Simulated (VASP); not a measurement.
# NaAl (Fm-3m) in VASP: notebook

Runs on NaAl. Level: PBE. Tasks: single point, relaxation of cell and atoms.

All numbers are computed with VASP 6.6.1; they aren't measurements. Logs are shortened: lines on timing, memory, paths and dates and some standing lists are left out, and cuts for length are marked.

## Step 1: The cell of the first run

It takes space group Fm-3m (No. 225, cubic). Conventional cell: a = 6.126 Å, b = 6.126 Å, c = 6.126 Å, α = 90.00°, β = 90.00°, γ = 90.00°. Within 4.0 Å of Na (site symmetry m-3m) lie 6 Al at 3.06 Å. Within 4.0 Å of Al (site symmetry m-3m) lie 6 Na at 3.06 Å.

## Step 2: Single point, PBE

Input file INCAR:

```
SYSTEM = NaAl
PREC = Accurate
ENCUT = 520
EDIFF = 1E-6
ISMEAR = 0
SIGMA = 0.1
LREAL = .FALSE.
LASPH = .TRUE.
NELM = 80
ALGO = Normal
ISIF = 2
LWAVE = .FALSE.
LCHARG = .TRUE.
GGA = PE
LELF = .TRUE.
LVHAR = .TRUE.
NBANDS = 12
```

Input file KPOINTS:

```
Automatic mesh
0
G
  6 6 6
  0 0 0
```

Input file POSCAR:

```
NaAl
1.0
    0.0000000000      3.0631263024      3.0631263024
    3.0631263024      0.0000000000      3.0631263024
    3.0631263024      3.0631263024      0.0000000000
Na Al
1 1
Direct
    0.0000000000      0.0000000000      0.0000000000
    0.5000000000      0.5000000000      0.5000000000
```

Potentials or basis: VASP PAW PBE potentials, release 64 (Na_pv, Al).

Run with:

```console
$ cat potpaw_PBE.64/Na_pv/POTCAR potpaw_PBE.64/Al/POTCAR > POTCAR
$ mpirun -np 1 vasp_std > vasp.out
```

OUTCAR:

```text
SYSTEM = NaAl
   PREC = Accurate
   ENCUT = 520
   EDIFF = 1E-6
   ISMEAR = 0
   LREAL = .FALSE.
   LASPH = .TRUE.
   NELM = 80
   ISIF = 2
   GGA = PE

 ion  position               nearest neighbor table
   1  0.000  0.000  0.000-   2 3.06   2 3.06   2 3.06   2 3.06   2 3.06   2 3.06
   2  0.500  0.500  0.500-   1 3.06   1 3.06   1 3.06   1 3.06   1 3.06   1 3.06

  LATTYP: Found a face centered cubic cell.
 ALAT       =     6.1262526048

  Lattice vectors:

 A1 = (   0.0000000000,   3.0631263024,   3.0631263024)
 A2 = (   3.0631263024,   0.0000000000,   3.0631263024)
 A3 = (   3.0631263024,   3.0631263024,   0.0000000000)

Analysis of symmetry for initial positions (statically):
=====================================================================
 Subroutine PRICEL returns:
 Original cell was already a primitive cell.

 Routine SETGRP: Setting up the symmetry group for a
 face centered cubic supercell.

 Subroutine GETGRP returns: Found 48 space group operations
 (whereof 48 operations were pure point group operations)
 out of a pool of 48 trial point group operations.

The static configuration has the point symmetry O_h .

Analysis of symmetry for dynamics (positions and initial velocities):
=====================================================================
 Subroutine PRICEL returns:
 Original cell was already a primitive cell.

 Routine SETGRP: Setting up the symmetry group for a
 face centered cubic supercell.

 Subroutine GETGRP returns: Found 48 space group operations
 (whereof 48 operations were pure point group operations)
 out of a pool of 48 trial point group operations.

The dynamic configuration has the point symmetry O_h .

 Subroutine INISYM returns: Found 48 space group operations
 (whereof 48 operations are pure point group operations),
 and found     1 'primitive' translations

----------------------------------------------------------------------------------------

                                     Primitive cell

  volume of cell :      57.4811

  direct lattice vectors                    reciprocal lattice vectors
     0.000000000  3.063126302  3.063126302    -0.163231924  0.163231924  0.163231924
     3.063126302  0.000000000  3.063126302     0.163231924 -0.163231924  0.163231924
     3.063126302  3.063126302  0.000000000     0.163231924  0.163231924 -0.163231924

  length of vectors
     4.331914760  4.331914760  4.331914760     0.282725986  0.282725986  0.282725986

  position of ions in fractional coordinates (direct lattice)
     0.000000000  0.000000000  0.000000000
     0.500000000  0.500000000  0.500000000
[... 79 lines left out ...]
   NELECT =      10.0000    total number of electrons
   NUPDOWN=      -1.0000    fix difference up-down
   EMIN   =  10.00;   EMAX   =-10.00  energy-range for DOS
   EFERMI =   0.00;   METHOD = LEGACY
   ISMEAR =     0;   SIGMA  =   0.10  broadening in eV -4-tet -1-fermi 0-gaus
   EFERMI_NEDOS =   21; number of points for ismear=-14 and -15
   IALGO  =     38    algorithm
   IMIX   =      4    mixing-type and parameters
     AMIX     =   0.40;   BMIX     =  1.00
     AMIX_MAG =   1.60;   BMIX_MAG =  1.00
  volume/ion in A,a.u.               =      28.74       193.95
  Fermi-wavevector in a.u.,A,eV,Ry     =   0.913903  1.727026 11.363831  0.835218
  Thomas-Fermi vector in A             =   2.038468
   LORBIT       =      0    0 simple, 1 ext, 2 COOP (PROOUT), +10 PAW based schemes
   GGA     = PE    functional components
   LHFCALC =     F    Hartree Fock is set to
   AEXX    =    0.0000 exact exchange contribution
   IVDW    =     0    specifies the selected vdW correction
   LEPSILON=     F    determine dielectric tensor
   LRPA    =     F    only Hartree local field effects (RPA)
 non-spin polarized calculation
 Gauss-broadening in eV      SIGMA  =   0.10
  energy-cutoff  :      520.00
  volume of cell :       57.48
 maximum number of plane-waves:      1572
   NGX = 17   NGY = 17   NGZ = 17

 number of electron      10.0000000 magnetization

 number of electron       9.9999996 magnetization

 Free energy of the ion-electron system (eV)
  ---------------------------------------------------
  ext. energy  EPLUGINS =         0.00000000
  ---------------------------------------------------
  free energy    TOTEN  =        -3.74407098 eV

  energy without entropy =       -3.73428958  energy(sigma->0) =       -3.73918028

 E-fermi :   1.9396     XC(G=0):  -7.7425

 val. band max:        1.8592996732   @ k =  -0.3333   0.5000   0.1667
 cond. band min:       1.9807830718   @ k =   0.3333   0.1667   0.0000
 fundamental gap:      0.1214833985
 Fermi energy:         1.9396228992

 k-point     1 :       0.0000    0.0000    0.0000
  band No.  band energies     occupation
      1     -22.2507      2.00000
      2     -22.2507      2.00000
      3     -22.2507      2.00000
      4      -4.3753      2.00000
      5       5.2968      0.00000
      6       5.2968      0.00000
      7       5.2968      0.00000
      8       7.9958      0.00000
      9       7.9958      0.00000
     10       7.9958      0.00000
     11       8.7704      0.00000
     12      10.3119      0.00000
[... 211 lines left out ...]
 k-point    16 :      -0.3333    0.5000    0.1667
  band No.  band energies     occupation
      1     -22.2580      2.00000
      2     -22.2555      2.00000
      3     -22.2543      2.00000
      4      -1.7042      2.00000
      5       0.7288      2.00000
      6       1.8593      1.74402
      7       2.2822      0.00000
      8       6.9896      0.00000
      9       7.1484      0.00000
     10      10.3015      0.00000
     11      10.6344      0.00000
     12      14.4403      0.00000

------------------------ aborting loop because EDIFF is reached ----------------------------------------

  FORCE on cell =-STRESS in cart. coord.  units (eV):
  Direction    XX          YY          ZZ          XY          YZ          ZX
  --------------------------------------------------------------------------------------
  -------------------------------------------------------------------------------------
  Total        0.0815449      0.0815449      0.0815449      0.0000000      0.0000000      0.0000000
  in kB        2.2729123      2.2729123      2.2729123      0.0000000      0.0000000      0.0000000
  external PRESSURE =       2.2729123 kB  Pullay stress =       0.0000000 kB

 VOLUME and BASIS-vectors are now :
 -----------------------------------------------------------------------------
  energy-cutoff  :      520.00
  volume of cell :       57.48
      direct lattice vectors                 reciprocal lattice vectors
     0.000000000  3.063126302  3.063126302    -0.163231924  0.163231924  0.163231924
     3.063126302  0.000000000  3.063126302     0.163231924 -0.163231924  0.163231924
     3.063126302  3.063126302  0.000000000     0.163231924  0.163231924 -0.163231924

 POSITION                                       TOTAL-FORCE (eV/Angst)
 -----------------------------------------------------------------------------------
      0.00000      0.00000      0.00000         0.000000      0.000000      0.000000
      3.06313      3.06313      3.06313        -0.000000     -0.000000     -0.000000
 -----------------------------------------------------------------------------------
    total drift:                                0.000000     -0.000000     -0.000000

  FREE ENERGIE OF THE ION-ELECTRON SYSTEM (eV)
  ---------------------------------------------------
  free  energy   TOTEN  =        -3.7440709828 eV

  energy  without entropy=       -3.7342895766  energy(sigma->0) =       -3.73918028
```

OSZICAR:

```text
N       E                     dE             d eps       ncg     rms          rms(c)
DAV:   1     0.366434184096E+02    0.36643E+02   -0.50381E+03   384   0.733E+02
DAV:   2    -0.240844052294E+01   -0.39052E+02   -0.38205E+02   404   0.167E+02
DAV:   3    -0.373127469514E+01   -0.13228E+01   -0.13090E+01   496   0.323E+01
DAV:   4    -0.375333631905E+01   -0.22062E-01   -0.22054E-01   464   0.396E+00
DAV:   5    -0.375433452992E+01   -0.99821E-03   -0.99820E-03   472   0.840E-01    0.528E-01
DAV:   6    -0.374852268735E+01    0.58118E-02   -0.16610E-03   552   0.388E-01    0.322E-01
DAV:   7    -0.374407335543E+01    0.44493E-02   -0.32949E-03   508   0.513E-01    0.643E-02
DAV:   8    -0.374407090632E+01    0.24491E-05   -0.17110E-04   484   0.148E-01    0.133E-02
DAV:   9    -0.374407098279E+01   -0.76466E-07   -0.67992E-06   568   0.284E-02
   1 F= -.37440710E+01 E0= -.37391803E+01  d E =-.978141E-02
```

stdout:

```text
POSCAR found type information on POSCAR NaAl
 POSCAR found :  2 types and       2 ions
 scaLAPACK will be used
 LDA part: xc-table for (Slater+PW92), standard interpolation
 POSCAR, INCAR and KPOINTS ok, starting setup
 FFT: planning ... GRIDC
 FFT: planning ... GRID_SOFT
 FFT: planning ... GRID
 WAVECAR not read
 entering main loop
```

Run time: 5.3 s. Hardware: 1 thread of AMD EPYC 9R14 (Zen 4), shared host; peak memory 0.14 GiB.

Results:

| Item | Value |
| --- | --- |
| Free energy | -3.7441 eV |
| Pressure | 0.2 GPa |
| Band gap on the k mesh | zero (band 5 reaches 5.30 eV, above the bottom of band 6 at 1.11 eV) |

Levels at points of the mesh, in eV from the Fermi level:
| k point | band 1 | band 2 | band 3 | band 4 | band 5 | band 6 | band 7 | band 8 | band 9 | band 10 |
| --- | --- | --- | --- | --- | --- | --- | --- | --- | --- | --- |
| (0.00, 0.00, 0.00) | -24.19 | -24.19 | -24.19 | -6.31 | 3.36 | 3.36 | 3.36 | 6.06 | 6.06 | 6.06 |
| (0.50, 0.00, 0.00) | -24.20 | -24.19 | -24.19 | -4.40 | -2.14 | 2.51 | 2.51 | 4.83 | 5.74 | 5.74 |
| (0.50, 0.50, 0.00) | -24.20 | -24.19 | -24.19 | -3.74 | -1.60 | 1.15 | 1.15 | 3.17 | 3.33 | 10.58 |

## Step 3: Relaxation of cell and atoms, PBE

This run uses another cell than the first one, of 18.15 Å³/atom, 0.632 times its volume.

Input file INCAR:

```
  PREC = Accurate
  ENCUT = 600
  EDIFF = 1E-6
  ISMEAR = 0
  SIGMA = 0.1
  LREAL = F
  LASPH = T
  NELM = 100
  ALGO = Normal
  ISIF = 3
  LWAVE = F
  LCHARG = F
  GGA = PE
  IBRION = 2
  NSW = 90
  EDIFFG = -0.04
```

Input file KPOINTS:

```
regular mesh
0
Gamma
  6 6 6
```

Input file POSCAR:

```
NaAl
1.0
    0.0000000000      2.6280965518      2.6280965518
    2.6280965518      0.0000000000      2.6280965518
    2.6280965518      2.6280965518      0.0000000000
Na Al
1 1
Direct
    0.0000000000      0.0000000000      0.0000000000
    0.5000000000      0.5000000000      0.5000000000
```

Potentials or basis: VASP PAW PBE potentials, release 64 (Na_pv, Al).

Run with:

```console
$ cat potpaw_PBE.64/Na_pv/POTCAR potpaw_PBE.64/Al/POTCAR > POTCAR
$ mpirun -np 1 vasp_std > vasp.out
```

OUTCAR:

```text
PREC = Accurate
   ENCUT = 600
   EDIFF = 1E-6
   ISMEAR = 0
   LREAL = F
   LASPH = T
   NELM = 100
   ISIF = 3
   GGA = PE
   IBRION = 2
   NSW = 90
   EDIFFG = -0.04

 ion  position               nearest neighbor table
   1  0.000  0.000  0.000-   2 2.63   2 2.63   2 2.63   2 2.63   2 2.63   2 2.63
   2  0.500  0.500  0.500-   1 2.63   1 2.63   1 2.63   1 2.63   1 2.63   1 2.63

  LATTYP: Found a face centered cubic cell.
 ALAT       =     5.2561931036

  Lattice vectors:

 A1 = (   0.0000000000,   2.6280965518,   2.6280965518)
 A2 = (   2.6280965518,   0.0000000000,   2.6280965518)
 A3 = (   2.6280965518,   2.6280965518,   0.0000000000)

Analysis of symmetry for initial positions (statically):
=====================================================================
 Subroutine PRICEL returns:
 Original cell was already a primitive cell.

 Routine SETGRP: Setting up the symmetry group for a
 face centered cubic supercell.

 Subroutine GETGRP returns: Found 48 space group operations
 (whereof 48 operations were pure point group operations)
 out of a pool of 48 trial point group operations.

The static configuration has the point symmetry O_h .

Analysis of symmetry for dynamics (positions and initial velocities):
=====================================================================
 Subroutine PRICEL returns:
 Original cell was already a primitive cell.
[... 138 lines left out ...]

--------------------------------------- Ionic step        1  -------------------------------------------

 number of electron      10.0000008 magnetization

 Free energy of the ion-electron system (eV)
  ---------------------------------------------------
  ext. energy  EPLUGINS =         0.00000000
  ---------------------------------------------------
  free energy    TOTEN  =        -2.80214181 eV

  energy without entropy =       -2.79350650  energy(sigma->0) =       -2.79782415

 E-fermi :   4.8611     XC(G=0):  -9.3352

 val. band max:        4.6654796705   @ k =  -0.3333   0.3333   0.1667
 cond. band min:       4.9230257944   @ k =   0.5000   0.3333   0.1667
 fundamental gap:      0.2575461239
 Fermi energy:         4.8611350989

 k-point     1 :       0.0000    0.0000    0.0000
  band No.  band energies     occupation
      1     -19.3832      2.00000
      2     -19.3832      2.00000
      3     -19.3832      2.00000
      4      -3.2101      2.00000
      5      10.2751      0.00000
      6      10.2751      0.00000
      7      10.2751      0.00000
      8      11.5926      0.00000
      9      11.5926      0.00000
[... 321 lines left out ...]
--------------------------------------- Ionic step        5  -------------------------------------------

 number of electron       9.9999992 magnetization

 Free energy of the ion-electron system (eV)
  ---------------------------------------------------
  ext. energy  EPLUGINS =         0.00000000
  ---------------------------------------------------
  free energy    TOTEN  =        -3.74131138 eV

  energy without entropy =       -3.73064228  energy(sigma->0) =       -3.73597683

 E-fermi :   1.8666     XC(G=0):  -7.6970

 val. band max:        1.7972072085   @ k =  -0.3333   0.5000   0.1667
 cond. band min:       1.9006059848   @ k =   0.3333   0.1667   0.0000
 fundamental gap:      0.1033987763
 Fermi energy:         1.8665884776

 k-point     1 :       0.0000    0.0000    0.0000
  band No.  band energies     occupation
      1     -22.3319      2.00000
      2     -22.3319      2.00000
      3     -22.3319      2.00000
      4      -4.4012      2.00000
      5       5.1773      0.00000
      6       5.1773      0.00000
      7       5.1773      0.00000
      8       7.9027      0.00000
      9       7.9027      0.00000
[... 207 lines left out ...]
  FREE ENERGIE OF THE ION-ELECTRON SYSTEM (eV)
  ---------------------------------------------------
  free  energy   TOTEN  =        -3.7413113809 eV

  energy  without entropy=       -3.7306422838  energy(sigma->0) =       -3.73597683

 reached required accuracy - stopping structural energy minimisation
```

It took 15 s on 1 thread of AMD EPYC 9R14 (Zen 4), shared host; peak memory 0.13 GiB.

What came out:

| Property | Result |
| --- | --- |
| Free energy | -3.7413 eV |
| Relaxed volume | 29.15 Å³/atom |
| Relaxed cell | a = 4.353 Å, b = 4.353 Å, c = 4.353 Å, α = 60.00°, β = 60.00°, γ = 60.00° |
| Space group after relaxing (to 0.05 Å) | Fm-3m (No. 225) |
| Energy gained by relaxing | 469.6 meV/atom |
| Ionic steps | 5 |
| Pressure after relaxing | 0.0 GPa |
| Band gap on the k mesh | zero (band 5 reaches 5.18 eV, above the bottom of band 6 at 1.06 eV) |

The path:
| step | energy change (eV) | largest force (eV/Å) | pressure (GPa) | volume (Å³) |
| --- | --- | --- | --- | --- |
| 1 | 0.0000 | 0.0000 | 20.54 | 36.30 |
| 2 | -0.8607 | 0.0000 | 3.74 | 49.95 |
| 3 | -0.9303 | 0.0000 | 1.00 | 55.18 |
| 4 | -0.9386 | 0.0000 | 0.24 | 57.48 |
| 5 | -0.9392 | 0.0000 | 0.00 | 58.31 |

Final structure:
```
CELL_PARAMETERS angstrom
0.00000 3.07770 3.07770
3.07770 0.00000 3.07770
3.07770 3.07770 0.00000
ATOMIC_POSITIONS crystal
Na 0.00000 0.00000 0.00000
Al 0.50000 0.50000 0.50000
```

Levels at points of the mesh, in eV from the Fermi level:
```
           k point  band 2  band 3  band 4  band 5  band 6  band 7  band 8  band 9
(0.00, 0.00, 0.00)  -24.20  -24.20   -6.27    3.31    3.31    3.31    6.04    6.04
(0.50, 0.00, 0.00)  -24.20  -24.20   -4.39   -2.11    2.48    2.48    4.78    5.70
(0.50, 0.50, 0.00)  -24.20  -24.20   -3.75   -1.57    1.14    1.14    3.18    3.29
```

Caveat: the volume moved by over 15 % at a fixed basis, so the end points are rough.

## Step 4: Single point, PBE

This run uses another cell than the first one, of 29.01 Å³/atom, 1.009 times its volume.

Input file INCAR:

```
  PREC = Accurate
  ENCUT = 520
  EDIFF = 1E-6
  ISMEAR = 0
  SIGMA = 0.1
  LREAL = False
  LASPH = True
  NELM = 60
  ALGO = Normal
  ISIF = 2
  LWAVE = False
  LCHARG = False
  GGA = PE
  NBANDS = 12
```

Input file KPOINTS:

```
regular mesh
0
Gamma
  16 16 16
```

Input file POSCAR:

```
NaAl
1.0
    0.0000000000      3.0726628539      3.0726628539
    3.0726628539      0.0000000000      3.0726628539
    3.0726628539      3.0726628539      0.0000000000
Na Al
1 1
Direct
    0.0000000000      0.0000000000      0.0000000000
    0.5000000000      0.5000000000      0.5000000000
```

Run with:

```console
$ cat potpaw_PBE.64/Na_pv/POTCAR potpaw_PBE.64/Al/POTCAR > POTCAR
$ mpirun -np 1 vasp_std > vasp.out
```

Run time: 29 s. Hardware: 1 thread of AMD EPYC 9R14 (Zen 4), shared host; peak memory 0.2 GiB.

It converged, with:

- Free energy: -3.7844 eV
- Pressure: -0.1 GPa
- Band gap on the k mesh: zero (band 5 reaches 5.21 eV, above the bottom of band 6 at 1.01 eV)

Levels at points of the mesh, in eV from the Fermi level:
```
           k point  band 1  band 2  band 3  band 4  band 5  band 6  band 7  band 8  band 9  band 10
(0.00, 0.00, 0.00)  -24.11  -24.11  -24.11   -6.24    3.37    3.37    3.37    6.09    6.09     6.09
(0.50, 0.00, 0.00)  -24.12  -24.11  -24.11   -4.35   -2.08    2.54    2.54    4.85    5.77     5.77
(0.50, 0.50, 0.00)  -24.12  -24.11  -24.11   -3.70   -1.53    1.19    1.19    3.23    3.35    10.58
```

## Step 5: Relaxation of cell and atoms, PBE

This run uses another cell than the first one, of 18.15 Å³/atom, 0.632 times its volume.

Input file INCAR:

```
  PREC = Accurate
  ENCUT = 600
  EDIFF = 1E-7
  ISMEAR = 0
  SIGMA = 0.1
  LREAL = F
  LASPH = T
  NELM = 120
  ALGO = Normal
  ISIF = 3
  LWAVE = F
  LCHARG = F
  GGA = PE
  IBRION = 2
  NSW = 90
  EDIFFG = -0.04
  GGA_COMPAT = F
  NELMIN = 4
```

Input file KPOINTS:

```
regular mesh
0
Gamma
  6 6 6
```

Input file POSCAR:

```
NaAl
1.0
    0.0000000000      2.6280965518      2.6280965518
    2.6280965518      0.0000000000      2.6280965518
    2.6280965518      2.6280965518      0.0000000000
Na Al
1 1
Direct
    0.0000000000      0.0000000000      0.0000000000
    0.5000000000      0.5000000000      0.5000000000
```

Potentials or basis: VASP PAW PBE potentials, release 64 (Na_sv, Al).

Run with:

```console
$ cat potpaw_PBE.64/Na_sv/POTCAR potpaw_PBE.64/Al/POTCAR > POTCAR
$ mpirun -np 1 vasp_std > vasp.out
```

Run time: 30 s. Hardware: 1 thread of AMD EPYC 7R43 (Zen 3), shared host; peak memory 0.11 GiB.

The run converged, but its numbers aren't listed here, since they failed a check.

Caveat: the cutoff lies under the usual one of these potentials, which adds a basis-set error.

## Step 6: The runs side by side

| task | cell | k mesh | cutoff (eV) | gap on the mesh (eV) | pressure (GPa) |
| --- | --- | --- | --- | --- | --- |
| single point | a = 4.332 Å, angles 60.0°, 2 atoms | 6 × 6 × 6 | 520 | none | 0.2 |
| relaxation of cell and atoms | relaxed from a = 3.717 Å, angles 60.0°, 2 atoms | 6 × 6 × 6 | 600 | none | 0.0 |
| single point | a = 4.345 Å, angles 60.0°, 2 atoms | 16 × 16 × 16 | 520 | none | -0.1 |

Alike in all rows: level PBE; potentials or basis VASP PAW PBE potentials, release 64 (Na_pv, Al); no spin polarisation; smearing gaussian 0.1 eV.

Caveats: the volume moved by over 15 % at a fixed basis, so the end points are rough (some runs).

Absolute energies hang on the potentials; compare differences alone.

The «fundamental gap» in VASP's log is the distance between the sampled levels on either side of the Fermi energy, which even a metal has on a finite mesh.

Checking the settings:

There is a fault in the input of one of the VASP runs behind these results (NaAl, PBE, 6×6×6 mesh, Na_sv). ENCUT = 600 eV lies below the default cutoff (ENMAX) of the Na_sv potential. An incomplete basis shows most in the stress, where it acts as a false pressure (Pulay stress), and so also in a relaxed cell. The usual choice for stresses is about 1.3 times the largest ENMAX.

The run was repeated with this line in the INCAR, all else as before:

```
ENCUT = 840
```

|  | first run | second run |
| --- | --- | --- |
| relaxed volume per atom (Å³) | 19.85 | 26.38 |
| relaxed length of the first cell vector (Å) | 3.829 | 4.210 |

With the change the relaxed volume per atom grows by 6.53 Å³ (33 %). As far as this setting goes, the second run's values are the better ones. But the second run ends far from its input cell, whose plane waves it kept, so it should be relaxed again from there. The other settings and the input cell are as before, and weren't tested. The table's cell vectors are those of the input file, which needn't be the axes named or drawn above.

Both runs used VASP 6.6.1, the later one in a build with local bug fixes that don't change this comparison. The second took 20 s on one core of an Intel Xeon 6975P-C, on a shared host.
